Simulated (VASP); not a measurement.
# ZrAl3N4 (Pm-3m) in VASP: a series of runs

Runs on ZrAl3N4. Level: PBE. Tasks: single point, relaxation of cell and atoms.

Program: VASP 6.6.1. These are calculated values, not measurements. Logs are shortened: lines on timing, memory, paths and dates and some standing lists are left out, and cuts for length are marked.

### Step 1. The cell of the first run

Symmetry: Pm-3m, No. 221, cubic system. Conventional cell: a = 4.298 Å, b = 4.298 Å, c = 4.298 Å, α = 90.00°, β = 90.00°, γ = 90.00°. Within 2.8 Å of Zr (site symmetry m-3m) lie 6 N at 2.15 Å. Al (site symmetry 4/mmm) has 6 N at 2.15 Å within 2.8 Å. Within 2.8 Å of N (site symmetry m-3m) lie 6 Al at 2.15 Å. N (site symmetry 4/mmm) has 2 Zr at 2.15 Å and 4 Al at 2.15 Å within 2.8 Å.

### Step 2. Single point, PBE

The input, INCAR:

```
SYSTEM = ZrAl3N4
ALGO     = Normal         ! electronic algorithm
EDIFF    = 1E-6           ! SCF threshold, eV
ENCUT    = 520            ! plane-wave cutoff, eV
GGA      = PE             ! functional
ISIF     = 2              ! what is computed and relaxed
ISMEAR   = 0              ! smearing method
LASPH    = .True.         ! aspherical terms in the spheres
LCHARG   = .False.        ! write CHGCAR
LREAL    = .False.        ! projectors in reciprocal space
LWAVE    = .False.        ! write WAVECAR
NBANDS   = 30             ! bands
NELM     = 80             ! most SCF steps
PREC     = Accurate       ! precision mode
SIGMA    = 0.1            ! smearing width, eV
```

The input, KPOINTS:

```
k-points
0
Gamma
  4 4 4
  0 0 0
```

The input, POSCAR:

```
ZrAl3N4
1.0
    4.2975215173      0.0000000000      0.0000000000
    0.0000000000      4.2975215173      0.0000000000
    0.0000000000      0.0000000000      4.2975215173
Zr Al N
1 3 4
Direct
    0.5000000000      0.5000000000      0.5000000000
    0.0000000000      0.5000000000      0.0000000000
    0.5000000000      0.0000000000      0.0000000000
    0.0000000000      0.0000000000      0.5000000000
    0.0000000000      0.0000000000      0.0000000000
    0.5000000000      0.0000000000      0.5000000000
    0.0000000000      0.5000000000      0.5000000000
    0.5000000000      0.5000000000      0.0000000000
```

Potentials or basis: VASP PAW PBE potentials, release 64 (Zr_sv, Al, N).

Command:

```console
$ cat potpaw_PBE.64/Zr_sv/POTCAR potpaw_PBE.64/Al/POTCAR potpaw_PBE.64/N/POTCAR > POTCAR
$ mpirun -np 1 vasp_std > vasp.out
```

OUTCAR:

```text
SYSTEM = ZrAl3N4
   EDIFF = 1E-6
   ENCUT = 520
   GGA = PE
   ISIF = 2
   ISMEAR = 0
   LASPH = .True.
   LREAL = .False.
   NELM = 80
   PREC = Accurate

 ion  position               nearest neighbor table
   1  0.500  0.500  0.500-   6 2.15   7 2.15   8 2.15   8 2.15   6 2.15   7 2.15   2 3.04   3 3.04
                             2 3.04   3 3.04   4 3.04   3 3.04   3 3.04   2 3.04   4 3.04   4 3.04
   2  0.000  0.500  0.000-   5 2.15   7 2.15   8 2.15   7 2.15   5 2.15   8 2.15   1 3.04   4 3.04
                             1 3.04   3 3.04   4 3.04   3 3.04   4 3.04   1 3.04   3 3.04   4 3.04
   3  0.500  0.000  0.000-   5 2.15   6 2.15   8 2.15   6 2.15   8 2.15   5 2.15   1 3.04   4 3.04
                             1 3.04   1 3.04   2 3.04   2 3.04   1 3.04   2 3.04   4 3.04   4 3.04
   4  0.000  0.000  0.500-   5 2.15   6 2.15   7 2.15   5 2.15   7 2.15   6 2.15   2 3.04   3 3.04
                             1 3.04   1 3.04   2 3.04   2 3.04   2 3.04   1 3.04   3 3.04   3 3.04
   5  0.000  0.000  0.000-   2 2.15   3 2.15   4 2.15   4 2.15   2 2.15   3 2.15
   6  0.500  0.000  0.500-   1 2.15   3 2.15   4 2.15   3 2.15   1 2.15   4 2.15
   7  0.000  0.500  0.500-   1 2.15   2 2.15   4 2.15   2 2.15   4 2.15   1 2.15
   8  0.500  0.500  0.000-   1 2.15   2 2.15   3 2.15   1 2.15   3 2.15   2 2.15

  LATTYP: Found a simple cubic cell.
 ALAT       =     4.2975215173

  Lattice vectors:

 A1 = (   4.2975215173,   0.0000000000,   0.0000000000)
 A2 = (   0.0000000000,   4.2975215173,   0.0000000000)
 A3 = (   0.0000000000,   0.0000000000,   4.2975215173)

Analysis of symmetry for initial positions (statically):
=====================================================================
 Subroutine PRICEL returns:
 Original cell was already a primitive cell.

 Routine SETGRP: Setting up the symmetry group for a
 simple cubic supercell.

 Subroutine GETGRP returns: Found 48 space group operations
 (whereof 48 operations were pure point group operations)
 out of a pool of 48 trial point group operations.

The static configuration has the point symmetry O_h .

Analysis of symmetry for dynamics (positions and initial velocities):
=====================================================================
 Subroutine PRICEL returns:
 Original cell was already a primitive cell.

 Routine SETGRP: Setting up the symmetry group for a
 simple cubic supercell.

 Subroutine GETGRP returns: Found 48 space group operations
 (whereof 48 operations were pure point group operations)
 out of a pool of 48 trial point group operations.

The dynamic configuration has the point symmetry O_h .

 Subroutine INISYM returns: Found 48 space group operations
 (whereof 48 operations are pure point group operations),
 and found     1 'primitive' translations

----------------------------------------------------------------------------------------

                                     Primitive cell

  volume of cell :      79.3696

  direct lattice vectors                    reciprocal lattice vectors
     4.297521517  0.000000000  0.000000000     0.232692261  0.000000000  0.000000000
     0.000000000  4.297521517  0.000000000     0.000000000  0.232692261  0.000000000
     0.000000000  0.000000000  4.297521517     0.000000000  0.000000000  0.232692261

  length of vectors
     4.297521517  4.297521517  4.297521517     0.232692261  0.232692261  0.232692261

  position of ions in fractional coordinates (direct lattice)
     0.500000000  0.500000000  0.500000000
     0.000000000  0.500000000  0.000000000
     0.500000000  0.000000000  0.000000000
     0.000000000  0.000000000  0.500000000
     0.000000000  0.000000000  0.000000000
     0.500000000  0.000000000  0.500000000
     0.000000000  0.500000000  0.500000000
     0.500000000  0.500000000  0.000000000

  ion indices of the primitive-cell ions
   primitive index   ion index
                 1           1
                 2           2
                 3           3
                 4           4
                 5           5
                 6           6
                 7           7
                 8           8

----------------------------------------------------------------------------------------

 KPOINTS: k-points

Automatic generation of k-mesh.
 Grid dimensions read from file:
 generate k-points for:    4    4    4

 Generating k-lattice:

  Cartesian coordinates                     Fractional coordinates (reciprocal lattice)
     0.058173065  0.000000000  0.000000000     0.250000000  0.000000000  0.000000000
     0.000000000  0.058173065  0.000000000     0.000000000  0.250000000  0.000000000
     0.000000000  0.000000000  0.058173065     0.000000000  0.000000000  0.250000000

  Length of vectors
     0.058173065  0.058173065  0.058173065

  Shift w.r.t. Gamma in fractional coordinates (k-lattice)
     0.000000000  0.000000000  0.000000000

 Subroutine IBZKPT returns following result:
 ===========================================

 Found     10 irreducible k-points:

 Following reciprocal coordinates:
            Coordinates               Weight
  0.000000  0.000000  0.000000      1.000000
  0.250000  0.000000  0.000000      6.000000
  0.500000  0.000000  0.000000      3.000000
  0.250000  0.250000  0.000000     12.000000
  0.500000  0.250000  0.000000     12.000000
  0.500000  0.500000  0.000000      3.000000
  0.250000  0.250000  0.250000      8.000000
  0.500000  0.250000  0.250000     12.000000
  0.500000  0.500000  0.250000      6.000000
  0.500000  0.500000  0.500000      1.000000
   k-points           NKPTS =     10   k-points in BZ     NKDIM =     10   number of bands    NBANDS=     30
   number of dos      NEDOS =    301   number of ions     NIONS =      8
   total plane-waves  NPLWV =  32768
   dimension x,y,z NGX =    32 NGY =   32 NGZ =   32
   dimension x,y,z NGXF=    64 NGYF=   64 NGZF=   64
   ions per type =               1   3   4
   NGX,Y,Z   is equivalent  to a cutoff of  12.38, 12.38, 12.38 a.u.
   NGXF,Y,Z  is equivalent  to a cutoff of  24.76, 24.76, 24.76 a.u.
 SYSTEM =  ZrAl3N4
   PREC   = accura    normal or accurate (medium, high low for compatibility)
   ISTART =      0    job   : 0-new  1-cont  2-samecut
   ICHARG =      2    charge: 1-file 2-atom 10-const
   ISPIN  =      1    spin polarized calculation?
   LNONCOLLINEAR =      F non collinear calculations
   LSORBIT =      F    spin-orbit coupling
   LASPH  =      T    aspherical Exc in radial PAW
   ENCUT  =  520.0 eV  38.22 Ry    6.18 a.u.   7.99  7.99  7.99*2*pi/ulx,y,z
   NELM   =     80;   NELMIN=  2; NELMDL= -5     # of ELM steps
   EDIFF  = 0.1E-05   stopping-criterion for ELM
   LREAL  =      F    real-space projection
   EDIFFG = 0.1E-04   stopping-criterion for IOM
   NSW    =      0    number of steps for IOM
   IBRION =     -1    ionic relax: 0-MD 1-quasi-New 2-CG
   NFREE  =      0    steps in history (QN), initial steepest desc. (CG)
   ISIF   =      2    stress and relaxation
   ISYM   =      2    0-nonsym 1-usesym 2-fastsym
   POTIM  = 0.5000    time-step for ionic-motion
   TEBEG  =    0.0;   TEEND  =   0.0 temperature during run
   PSTRESS=    0.0 pullay stress
   NELECT =      41.0000    total number of electrons
   NUPDOWN=      -1.0000    fix difference up-down
   EMIN   =  10.00;   EMAX   =-10.00  energy-range for DOS
   EFERMI =   0.00;   METHOD = LEGACY
   ISMEAR =     0;   SIGMA  =   0.10  broadening in eV -4-tet -1-fermi 0-gaus
   EFERMI_NEDOS =   21; number of points for ismear=-14 and -15
   IALGO  =     38    algorithm
   IMIX   =      4    mixing-type and parameters
     AMIX     =   0.40;   BMIX     =  1.00
     AMIX_MAG =   1.60;   BMIX_MAG =  1.00
  volume/ion in A,a.u.               =       9.92        66.95
  Fermi-wavevector in a.u.,A,eV,Ry     =   1.313564  2.482277 23.476194  1.725452
  Thomas-Fermi vector in A             =   2.443878
   LORBIT       =      0    0 simple, 1 ext, 2 COOP (PROOUT), +10 PAW based schemes
   GGA     = PE    functional components
   LHFCALC =     F    Hartree Fock is set to
   AEXX    =    0.0000 exact exchange contribution
   IVDW    =     0    specifies the selected vdW correction
   LEPSILON=     F    determine dielectric tensor
   LRPA    =     F    only Hartree local field effects (RPA)
 non-spin polarized calculation
 Gauss-broadening in eV      SIGMA  =   0.10
  energy-cutoff  :      520.00
  volume of cell :       79.37
 maximum number of plane-waves:      2176
 NGX is ok and might be reduce to    32
   NGX = 15   NGY = 15   NGZ = 15

 number of electron      40.9999992 magnetization

 Free energy of the ion-electron system (eV)
  ---------------------------------------------------
  ext. energy  EPLUGINS =         0.00000000
  ---------------------------------------------------
  free energy    TOTEN  =       -60.86976723 eV

  energy without entropy =      -60.83931646  energy(sigma->0) =      -60.85454184

 E-fermi :  12.3473     XC(G=0): -11.9990

 val. band max:       12.3222259371   @ k =   0.2500   0.0000   0.0000
 cond. band min:      12.3619053938   @ k =   0.2500   0.2500   0.0000
 fundamental gap:      0.0396794567
 Fermi energy:        12.3473173296

 k-point     1 :       0.0000    0.0000    0.0000
  band No.  band energies     occupation
      1     -37.3949      2.00000
      2     -15.7641      2.00000
      3     -15.7641      2.00000
      4     -15.7641      2.00000
      5      -6.8622      2.00000
      6      -4.5380      2.00000
[... 22 lines left out ...]
     29      17.6258      0.00000
     30      17.6258      0.00000

 k-point     2 :       0.2500    0.0000    0.0000
  band No.  band energies     occupation
      1     -37.3937      2.00000
      2     -15.8505      2.00000
      3     -15.7603      2.00000
      4     -15.7603      2.00000
      5      -6.4576      2.00000
      6      -4.6053      2.00000
[... 256 lines left out ...]
 k-point    10 :       0.5000    0.5000    0.5000
  band No.  band energies     occupation
      1     -37.3881      2.00000
      2     -15.9084      2.00000
      3     -15.9084      2.00000
      4     -15.9084      2.00000
      5      -4.6390      2.00000
      6      -3.7591      2.00000
[... 22 lines left out ...]
     29      17.8803      0.00000
     30      17.8803      0.00000

------------------------ aborting loop because EDIFF is reached ----------------------------------------

  FORCE on cell =-STRESS in cart. coord.  units (eV):
  Direction    XX          YY          ZZ          XY          YZ          ZX
  --------------------------------------------------------------------------------------
  -------------------------------------------------------------------------------------
  Total       -0.0002790     -0.0002790     -0.0002790     -0.0000000     -0.0000000      0.0000000
  in kB       -0.0056323     -0.0056323     -0.0056323     -0.0000000     -0.0000000      0.0000000
  external PRESSURE =      -0.0056323 kB  Pullay stress =       0.0000000 kB

 VOLUME and BASIS-vectors are now :
 -----------------------------------------------------------------------------
  energy-cutoff  :      520.00
  volume of cell :       79.37
      direct lattice vectors                 reciprocal lattice vectors
     4.297521517  0.000000000  0.000000000     0.232692261  0.000000000  0.000000000
     0.000000000  4.297521517  0.000000000     0.000000000  0.232692261  0.000000000
     0.000000000  0.000000000  4.297521517     0.000000000  0.000000000  0.232692261

 POSITION                                       TOTAL-FORCE (eV/Angst)
 -----------------------------------------------------------------------------------
      2.14876      2.14876      2.14876         0.000000      0.000000      0.000000
      0.00000      2.14876      0.00000         0.000000      0.000000      0.000000
      2.14876      0.00000      0.00000         0.000000      0.000000      0.000000
      0.00000      0.00000      2.14876         0.000000      0.000000      0.000000
      0.00000      0.00000      0.00000         0.000000      0.000000      0.000000
      2.14876      0.00000      2.14876         0.000000      0.000000      0.000000
      0.00000      2.14876      2.14876         0.000000      0.000000      0.000000
      2.14876      2.14876      0.00000         0.000000      0.000000      0.000000
 -----------------------------------------------------------------------------------
    total drift:                                0.000000     -0.000000     -0.000000

  FREE ENERGIE OF THE ION-ELECTRON SYSTEM (eV)
  ---------------------------------------------------
  free  energy   TOTEN  =       -60.8697672333 eV

  energy  without entropy=      -60.8393164555  energy(sigma->0) =      -60.85454184
```

Run time: 14 s. Hardware: 1 thread of Intel Xeon Platinum 8375C at 2.90GHz (Ice Lake), shared host; peak memory 0.18 GiB.

What came out:

```yaml
Free_energy: -60.8698 eV
Pressure: 0.0 GPa
```

Caveat: the k points lie up to 0.37 Å⁻¹ apart.

### Step 3. Relaxation of cell and atoms, PBE

This run uses another cell than the first one, of 13.11 Å³/atom, 1.322 times its volume.

The input, INCAR:

```
SYSTEM = ZrAl3N4
ALGO = Normal
EDIFF = 1E-7
EDIFFG = -0.04
ENCUT = 600
GGA = PE
IBRION = 2
ISIF = 3
ISMEAR = 0
LASPH = .True.
LCHARG = .False.
LREAL = .False.
LWAVE = .False.
NELM = 60
NSW = 90
PREC = Accurate
SIGMA = 0.1
```

KPOINTS is that of step 2.

Changes to POSCAR since step 2:

```diff
@@ -2,5 +2,5 @@
 1.0
-    4.2975215173      0.0000000000      0.0000000000
-    0.0000000000      4.2975215173      0.0000000000
-    0.0000000000      0.0000000000      4.2975215173
+    4.7163717700      0.0000000000      0.0000000000
+    0.0000000000      4.7163717700      0.0000000000
+    0.0000000000      0.0000000000      4.7163717700
 Zr Al N
```

Potentials or basis: VASP PAW PBE potentials, release 64 (Zr_sv, Al, N).

Command:

```console
$ cat potpaw_PBE.64/Zr_sv/POTCAR potpaw_PBE.64/Al/POTCAR potpaw_PBE.64/N/POTCAR > POTCAR
$ mpirun -np 1 vasp_std > vasp.out
```

Run time: 2 min. Hardware: 1 thread of Intel Xeon Platinum 8375C at 2.90GHz (Ice Lake), shared host; peak memory 0.26 GiB.

Results (log left out):

| Item | Value |
| --- | --- |
| Free energy | -60.8914 eV |
| Relaxed volume | 9.90 Å³/atom |
| Relaxed cell | a = 4.294 Å, b = 4.294 Å, c = 4.294 Å, α = 90.00°, β = 90.00°, γ = 90.00° |
| Space group after relaxing (to 0.05 Å) | Pm-3m (No. 221) |
| Energy gained by relaxing | 412.9 meV/atom |
| Ionic steps | 4 |
| Pressure after relaxing | 0.1 GPa |

The path:
| step | energy change (eV) | largest force (eV/Å) | pressure (GPa) | volume (Å³) |
| --- | --- | --- | --- | --- |
| 1 | 0.0000 | 0.0000 | -32.84 | 104.91 |
| 2 | -2.2219 | 0.0000 | 38.92 | 69.16 |
| 3 | -3.3018 | 0.0000 | -1.12 | 79.65 |
| 4 | -3.3032 | 0.0000 | 0.11 | 79.19 |

Final structure:
```cif
data_structure
_symmetry_space_group_name_H-M 'P 1'
_symmetry_Int_Tables_number 1
_cell_length_a 4.2943
_cell_length_b 4.2943
_cell_length_c 4.2943
_cell_angle_alpha 90.000
_cell_angle_beta 90.000
_cell_angle_gamma 90.000
_cell_volume 79.19
loop_
_atom_site_label
_atom_site_type_symbol
_atom_site_fract_x
_atom_site_fract_y
_atom_site_fract_z
_atom_site_occupancy
Zr1 Zr 0.50000 0.50000 0.50000 1
Al1 Al 0.00000 0.50000 0.00000 1
Al2 Al 0.50000 0.00000 0.00000 1
Al3 Al 0.00000 0.00000 0.50000 1
N1 N 0.00000 0.00000 0.00000 1
N2 N 0.50000 0.00000 0.50000 1
N3 N 0.00000 0.50000 0.50000 1
N4 N 0.50000 0.50000 0.00000 1
```

Levels at points of the mesh, in eV from the Fermi level:
```tsv
k point	band 16	band 17	band 18	band 19	band 20	band 21	band 22	band 23	band 24	band 25
(0.00, 0.00, 0.00)	-4.63	-4.63	-3.24	-3.24	-3.24	-1.61	-1.61	-1.61	-0.73	-0.49
(0.50, 0.00, 0.00)	-6.63	-5.25	-5.25	-3.65	-3.65	-1.19	1.80	1.80	2.21	2.27
(0.50, 0.50, 0.00)	-6.90	-4.61	-4.44	-4.44	-4.18	1.91	1.91	2.38	3.38	4.04
(0.50, 0.50, 0.50)	-4.71	-4.71	-4.56	-4.56	-4.56	1.19	1.74	1.74	1.74	3.24
```

Caveat: the volume moved by over 15 % at a fixed basis, so the end points are rough; the bands computed are all filled at some k points, so no gap is given.

Refining the calculation:

The output of one of the VASP runs behind these results (ZrAl3N4, PBE, 4×4×4 mesh) holds a warning:

```
Your highest band is occupied at some k-points! Unless you are
performing a calculation for an insulator or semiconductor, without
unoccupied bands, you have included TOO FEW BANDS!! Please increase
the parameter NBANDS in file INCAR to ensure that the highest band
is unoccupied at all k-points. It is always recommended to include
a few unoccupied bands to accelerate the convergence of
molecular-dynamics runs (even for insulators or semiconductors),
since the presence of unoccupied bands improves wavefunction
prediction and helps to suppress 'band-crossings'.
```

With 25 bands the highest one wasn't always empty. A run without an empty band can't tell whether further states should be occupied, and if they should, its results are off.

The run was repeated with this line in the INCAR, all else as before:

```
NBANDS = 35
```

The warning no longer appears.

|  | first run | second run |
| --- | --- | --- |
| energy per atom, σ → 0 (eV) | -7.6095 | -7.6124 |
| relaxed volume per atom (Å³) | 9.90 | 9.91 |
| relaxed length of the first cell vector (Å) | 4.294 | 4.296 |

With the change the energy per atom falls by 0.0029 eV. As far as this setting goes, the second run's values are the better ones. But the second run ends far from its input cell, whose plane waves it kept, so it should be relaxed again from there. The other settings and the input cell are as before, and weren't tested.

Both runs used VASP 6.6.1, the later one in a build with local bug fixes that don't change this comparison. The second took 103 s on one core of an Intel Xeon 6975P-C, on a shared host.
